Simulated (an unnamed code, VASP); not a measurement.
# Sn12O23 (V_O): VASP beside the unnamed code

Wanted: the spread between two codes on one cell, functional and k mesh. The cell is taken from a series of runs on this material, whose earlier steps may have relaxed, scaled, displaced or heated it; both programs get it as it stands.

Program: the unnamed code. Level of theory: plane waves, with VASP 6.6.1 beside it; single point at HSE06. Results are calculated unless marked as measured.

## Step 1: Set-up

The cell holds 35 atoms: 12 Sn and 23 O. Cell: a = 6.743 Å, b = 6.743 Å, c = 9.636 Å, α = 90.0°, β = 90.0°, γ = 90.0°. It derives from SnO2 (SnO2 (P4_2/mnm)). Nearest the centre at fractional (0.500, 0.694, 0.500): Sn8 at 2.01 Å, Sn12 at 2.02 Å, Sn6 at 2.04 Å, O22 at 2.65 Å, O27 at 2.88 Å, O32 at 2.88 Å, O35 at 2.88 Å, O24 at 2.89 Å.

As a file:

```xyz
35
Lattice="4.7678 4.7678 0.0000 -4.7678 4.7678 0.0000 0.0000 0.0000 9.6357" Properties=species:S:1:pos:R:3 pbc="T T T"
Sn    2.3785    7.1520    1.5994
Sn    2.3756    2.3963    1.5992
Sn   -0.0110    0.0145    9.6323
Sn    0.0100    4.7569    9.6353
Sn   -2.3738    2.3755    4.8140
Sn   -2.3630    7.1342    4.8149
Sn   -4.7552    4.7576    3.2083
Sn   -0.0394    4.8028    3.2435
Sn   -2.3850    2.3903    8.0298
Sn    2.3760    2.3917    8.0316
Sn   -4.7565    4.7569    6.4217
Sn   -0.0276    4.7991    6.3940
O    -3.8365    3.8545    1.5881
O     0.9235    3.8718    1.6449
O     3.8357    5.6844    1.6203
O    -0.9426    5.6936    1.5849
O     1.4215    1.5008    9.6338
O     1.4617    6.2261    9.6299
O    -1.4384    3.2849    9.6350
O     3.2912    3.3287    9.6320
O    -3.8232    3.8540    4.8144
O     0.9597    3.8340    4.8169
O     3.8457    5.6763    4.8153
O    -3.2680    6.1878    3.2097
O     1.4339    6.2579    3.2205
O    -1.4698    3.3065    3.2150
O    -1.4054    8.0252    3.2092
O    -3.8371    3.8559    8.0406
O     0.9233    3.8659    7.9913
O    -0.9255    0.9276    8.0100
O    -0.9433    5.6864    8.0485
O    -3.2688    6.1882    6.4174
O     1.4383    6.2579    6.4112
O    -1.4725    3.3181    6.4103
O    -1.4146    8.0340    6.4246
```

## Step 2: VASP: single point, HSE06

A single point gives forces, pressure and levels at one fixed geometry, so differences don't come from the geometry; what else differs is listed under the comparison.

Lines of VASP's logs that name or quote its potential files are left out.

The run reads the wave functions of an earlier VASP run, which isn't shown here.

File INCAR:

```
SYSTEM = Sn12O23
PREC = Accurate
ENCUT = 520
EDIFF = 1E-06
NELM = 100
ISMEAR = 0
SIGMA = 0.01
LREAL = Auto
ALGO = Normal
LHFCALC = .TRUE.
AEXX = 0.25
GGA = PE
HFSCREEN = 0.208
LASPH = .TRUE.
NBANDS = 177
PRECFOCK = Fast
LORBIT = 11
LWAVE = .FALSE.
LCHARG = .FALSE.
ISIF = 2
ISYM = 0
```

File POSCAR:

```
Sn12O23
1.0
    4.7678119593      4.7678119593      0.0000000000
   -4.7678119593      4.7678119593      0.0000000000
    0.0000000000      0.0000000000      9.6357077492
Sn O
12 23
Direct
    0.9994685224      0.5005954520      0.1659919211
    0.5004206430      0.0021703812      0.1659674624
    0.0003640414      0.0026690175      0.9996489869
    0.4999116849      0.4978087925      0.9999531613
    0.0001728937      0.4980584726      0.4996022062
    0.5003504280      0.9959731977      0.4996895261
    0.0002486121      0.9976021113      0.3329576671
    0.4995394355      0.5077987983      0.3366168604
    0.0005594907      0.5007904153      0.8333363787
    0.4999910696      0.0016530840      0.8335195269
    0.0000456086      0.9976712213      0.6664485183
    0.5003870243      0.5061849723      0.6635766208
    0.0018920427      0.8065509069      0.1648169444
    0.5028818956      0.3091783047      0.1707066147
    0.9983696210      0.1938703395      0.1681562363
    0.4982429625      0.6959409097      0.1644790142
    0.3064616636      0.0083155698      0.9998038114
    0.8062180951      0.4996357063      0.9994019800
    0.1936487678      0.4953356788      0.9999259722
    0.6942321725      0.0039342698      0.9996177788
    0.0032276146      0.8051140726      0.4996451166
    0.5027159720      0.3014295976      0.4998965086
    0.9985710653      0.1919672683      0.4997346819
    0.3061982152      0.9916221272      0.3331015093
    0.8066399750      0.5058848567      0.3342258615
    0.1926150126      0.5008860238      0.3336546544
    0.6942226322      0.9889839489      0.3330501717
    0.0019743744      0.8067649916      0.8344569789
    0.5022390022      0.3085912041      0.8293382529
    0.0002197100      0.1943263565      0.8312834938
    0.4974108425      0.6952489104      0.8352785295
    0.3061545642      0.9917493360      0.6660002928
    0.8071004569      0.5054399922      0.6653561764
    0.1935434033      0.5023887810      0.6652675050
    0.6941828284      0.9908769751      0.6667469389
```

File KPOINTS:

```
Automatic mesh
0
Gamma
1 1 1
0.25 0.25 0.25
```

PAW data sets: Sn_d and O (PBE family, release 64).

Command:

```sh
$ export OMP_NUM_THREADS=3
$ mpirun -np 1 vasp_std
```

Numbers of over 12 decimals in the logs are rounded to 6 here.

What it wrote:

```text
[banner, memory and clock lines left out]
running    1 mpi-ranks, on    1 nodes
[...]
Offloading initialized ...    1 GPUs detected
[...]
LDA part: xc-table for (Slater+PW92), standard interpolation
|                                                                             |
|           W    W    AA    RRRRR   N    N  II  N    N   GGGG   !!!           |
|           W    W   A  A   R    R  NN   N  II  NN   N  G    G  !!!           |
|           W    W  A    A  R    R  N N  N  II  N N  N  G       !!!           |
|           W WW W  AAAAAA  RRRRR   N  N N  II  N  N N  G  GGG   !            |
|           WW  WW  A    A  R   R   N   NN  II  N   NN  G    G                |
|           W    W  A    A  R    R  N    N  II  N    N   GGGG   !!!           |
|                                                                             |
|     Your generating k-point grid is not commensurate with the symmetry      |
|     of the lattice. This can cause slow convergence with respect to         |
|     k-points for HF-type calculations.                                      |
[...]
|      ) and/or shift your grid to Gamma (G) (e.g. required for               |
|        hexagonal, fcc, and fcc-orthorhombic lattices).                      |
|      ) and/or set KBLOWUP = .FALSE.                                         |
|                                                                             |

 found WAVECAR, reading the header
 POSCAR, INCAR and KPOINTS ok, starting setup
[...]
reading WAVECAR
 the WAVECAR file was read successfully
 initial charge from wavefunction
 entering main loop
       N       E                     dE             d eps       ncg     rms          rms(c)
DAV:   1    -0.272641197625E+03   -0.27264E+03   -0.69781E+00  1712   0.103E+01    0.332E+00
DAV:   2    -0.272801897329E+03   -0.16070E+00   -0.79603E-01  1768   0.281E+00    0.284E+00
DAV:   3    -0.272777451121E+03    0.24446E-01   -0.56613E-02  2328   0.117E+00    0.186E+00
DAV:   4    -0.272772940497E+03    0.45106E-02   -0.18079E-02  2016   0.487E-01    0.114E+00
[...]
DAV:   9    -0.272770461572E+03    0.10924E-04   -0.19921E-05  1768   0.206E-02    0.849E-02
DAV:  10    -0.272770460340E+03    0.12322E-05   -0.66669E-06  1440   0.112E-02    0.509E-02
DAV:  11    -0.272770461042E+03   -0.70197E-06   -0.15576E-06   912   0.659E-03
   1 F= -.27277046E+03 E0= -.27277046E+03  d E =-.527985E-17
```

Parts of OUTCAR (step 2):

```text
  Total       -3.4146465     -2.9531217     -9.0179084      3.3560259     -0.0732420      0.0927737
  in kB      -12.4883333    -10.8004057    -32.9810553     12.2739410     -0.2678669      0.3392998
  external PRESSURE =     -18.7565981 kB  Pullay stress =       0.0000000 kB

 POSITION                                       TOTAL-FORCE (eV/Angst)
 -----------------------------------------------------------------------------------
      2.37853      7.15202      1.59945        -0.013180     -0.009353      0.051931
      2.37556      2.39626      1.59921         0.005349     -0.017448      0.045059
     -0.01099      0.01446      9.63233         0.004975     -0.002530      0.014443
      0.01003      4.75694      9.63526        -0.027648      0.039061      0.024606
     -2.37382      2.37547      4.81402        -0.032888      0.001741      0.006540
     -2.36304      7.13419      4.81486         0.000280     -0.018370      0.001189
     -4.75519      4.75756      3.20828         0.027677     -0.022767      0.008142
     -0.03938      4.80280      3.24354        -0.010335      0.062468      0.124294
     -2.38501      2.39034      8.02979        -0.022175     -0.003007     -0.055900
      2.37598      2.39174      8.03155        -0.001462     -0.021754     -0.036805
     -4.75649      4.75693      6.42170         0.032574      0.012353     -0.029021
     -0.02764      4.79915      6.39403        -0.055902      0.042436     -0.137103
     -3.83646      3.85450      1.58813        -0.027362      0.011727     -0.009215
      0.92354      3.87175      1.64488        -0.004425     -0.049938     -0.046990
[...]
-----------------------------------------------------------------------------------
    total drift:                               -0.004578      0.021403     -0.008618

  FREE ENERGIE OF THE ION-ELECTRON SYSTEM (eV)
  ---------------------------------------------------
  free  energy   TOTEN  =      -272.7704610417 eV

  energy  without entropy=     -272.7704610417  energy(sigma->0) =     -272.77046104

[... 3 further parts left out ...]
[key lines of the parts left out:]
E-fermi :   6.3413
```

The run ends at a pressure of -1.88 GPa, with forces up to 0.15 eV/Å.

## Going back: the electronic cycle stopped too early and VASP summed other k points than those typed

The electronic cycle of VASP's single point in step 2 ended like this:

```text
DAV:   9    -0.272770461572E+03    0.10924E-04   -0.19921E-05  1768   0.206E-02    0.849E-02
DAV:  10    -0.272770460340E+03    0.12322E-05   -0.66669E-06  1440   0.112E-02    0.509E-02
DAV:  11    -0.272770461042E+03   -0.70197E-06   -0.15576E-06   912   0.659E-03
```

It met EDIFF = 1e-06 eV while the density's residual, rms(c) in the last column, was still 0.0051. EDIFF only tests the change in energy from one step to the next, and that can pause while the density is still moving.

The log of the same run has this warning:

```text
 -----------------------------------------------------------------------------
|                                                                             |
|           W    W    AA    RRRRR   N    N  II  N    N   GGGG   !!!           |
|           W    W   A  A   R    R  NN   N  II  NN   N  G    G  !!!           |
|           W    W  A    A  R    R  N N  N  II  N N  N  G       !!!           |
|           W WW W  AAAAAA  RRRRR   N  N N  II  N  N N  G  GGG   !            |
|           WW  WW  A    A  R   R   N   NN  II  N   NN  G    G                |
|           W    W  A    A  R    R  N    N  II  N    N   GGGG   !!!           |
|                                                                             |
|     Your generating k-point grid is not commensurate with the symmetry      |
|     of the lattice. This can cause slow convergence with respect to         |
|     k-points for HF-type calculations.                                      |
|     Suggested SOLUTIONS:                                                    |
|      ) If not already the case, use automatic k-point generation,           |
|      ) and/or shift your grid to Gamma (G) (e.g. required for               |
|        hexagonal, fcc, and fcc-orthorhombic lattices).                      |
|      ) and/or set KBLOWUP = .FALSE.                                         |
|                                                                             |
 -----------------------------------------------------------------------------
```

KPOINTS asks for a 1×1×1 mesh shifted by a quarter step, which is 1 point. The lattice's rotations don't map that mesh onto itself, and even with ISYM = 0 VASP adds its images, so it ran on 4 points. The two programs therefore didn't have the same mesh.

The rerun has a tighter EDIFF and sets ISYM = -1, which keeps the points as typed. It starts from fresh semilocal orbitals, as the first run did. Changes to INCAR:

```diff
-EDIFF = 1E-06
+EDIFF = 1E-09
-NELM = 100
+NELM = 300
-ISYM = 0
+ISYM = -1
```

VASP rounds the bands to 192 for these ranks. Started by `mpirun -np 32 vasp_std`, it ends with:

```text
DAV:  25    -0.274122036435E+03   -0.26500E-08   -0.10579E-10   288   0.179E-05    0.287E-05
DAV:  26    -0.274122036436E+03   -0.13312E-08   -0.43838E-11   288   0.137E-05    0.178E-05
DAV:  27    -0.274122036437E+03   -0.41416E-09   -0.49395E-11   288   0.884E-06
   1 F= -.27412204E+03 E0= -.27412204E+03  d E =-.799140E-24
```

The runs side by side:

| run | EDIFF (eV) | last rms(c) | k points | energy (eV) | pressure (GPa) | largest force (eV/Å) |
| --- | --- | --- | --- | --- | --- | --- |
| first run | 1e-06 | 5.1e-03 | 4 | -272.7705 | -1.88 | 0.154 |
| test | 1e-08 | 2.0e-05 | 1 | -274.1220 | -2.31 | 0.119 |
| rerun | 1e-09 | 1.8e-06 | 1 | -274.1220 | -2.31 | 0.119 |

The last step of the series changes these results by at most 0.0001 eV, 0.01 GPa and 0.001 eV/Å, which is about how well the rerun is converged in these settings. The warning on the mesh is gone from the rerun's log. The first run was on 1 × NVIDIA H100 80GB HBM3 (shared with other runs) with 1 MPI rank × 3 threads of AMD EPYC 7R13 (Zen 3), shared host. The new runs used another build of VASP 6.6.1, on 32 MPI ranks of AMD EPYC (Zen 4) in a virtual machine, shared host.

The energy goes from -272.7705 to -274.1220 eV and the largest force goes from 0.154 to 0.119 eV/Å (-22.8 %). Single force components change by up to 0.044 eV/Å. The rerun's values are the ones to compare with the unnamed code's, although the first run had more k points.

(Part 1 of 2 ends here.)

[Lines on the potential files, build, host, timing and source positions are cut from VASP's logs without a mark.]

[Logs are printed without paths, hosts, clocks, repeated set-up lines and the standing remarks that a program may print on its own settings, such as how far it seeks lower states.]

[Hosts, paths, dates, database ids (printed as entryN), source tags and the programs' standing remarks are cut or masked in the printed files.]
